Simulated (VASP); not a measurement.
ZrC:

```xyz
2
Lattice="0.0000 2.3650 2.3650 2.3650 0.0000 2.3650 2.3650 2.3650 0.0000" Properties=species:S:1:pos:R:3 pbc="T T T"
Zr    2.3650    2.3650    2.3650
C     0.0000    0.0000    0.0000
```

| Property | Result |
| --- | --- |
| Program | VASP 6.6.1 |
| Task | relaxation of cell and atoms |
| Functional | LDA |
| Potentials or basis | VASP PAW LDA potentials, recommended |
| Cutoff | 350 eV |
| k mesh | 8 × 8 × 8 |
| Occupations | gaussian, width 0.1 eV |
| Spin | no spin polarisation |

At the start: pressure -14.9 GPa; volume 13.23 Å³/atom.

Task: How do energy, volume and symmetry change on relaxing?

Result: After 7 steps the energy has fallen by 39.9 meV/atom and the volume is 12.41 Å³/atom (-6.2 %); space group Fm-3m (No. 225).

Step by step:
| step | energy change (eV) | largest force (eV/Å) | pressure (GPa) | volume (Å³) |
| --- | --- | --- | --- | --- |
| 1 | 0.0000 | 0.0000 | -14.90 | 26.46 |
| 2 | 0.2378 | 0.0000 | 39.94 | 22.02 |
| 3 | -0.0797 | 0.0000 | -0.65 | 24.89 |
| 4 | -0.0798 | 0.0000 | -0.08 | 24.83 |
| 5 | -0.0798 | 0.0000 | 0.26 | 24.80 |
| 6 | -0.0798 | 0.0000 | -0.42 | 24.87 |
| 7 | -0.0798 | 0.0000 | 0.00 | 24.83 |

Final structure:
```xyz
2
Lattice="0.0000 2.3154 2.3154 2.3154 0.0000 2.3154 2.3154 2.3154 0.0000" Properties=species:S:1:pos:R:3 pbc="T T T"
Zr    2.3154    2.3154    2.3154
C     0.0000    0.0000    0.0000
```

Run time: the LDA cell relaxation behind this (2 atoms in its input) took 19 s on one MPI rank of Intel Xeon 6975P-C (Granite Rapids). Command: `mpirun -np 1 vasp_std > vasp.out`. The host was shared, so the time is rough.

Follow-up:

There is a fault in the input of the VASP run above. ENCUT = 350 eV lies below the default cutoff (ENMAX) of the C potential. An incomplete basis shows most in the stress, where it acts as a false pressure (Pulay stress), and so also in a relaxed cell. The usual choice for stresses is about 1.3 times the largest ENMAX.

The run was repeated with this line in the INCAR, all else as before:

```
ENCUT = 520
```

|  | first run | second run |
| --- | --- | --- |
| relaxed volume per atom (Å³) | 12.41 | 12.53 |

With the change the relaxed volume per atom grows by 0.12 Å³ (1.0 %). As far as this setting goes, the second run's values are the better ones. The other settings and the input cell are as before, and weren't tested.

Both runs used VASP 6.6.1, the later one in a build with local bug fixes that don't change this comparison. The second took 29 s on one core of an Intel Xeon 6975P-C, on a shared host.
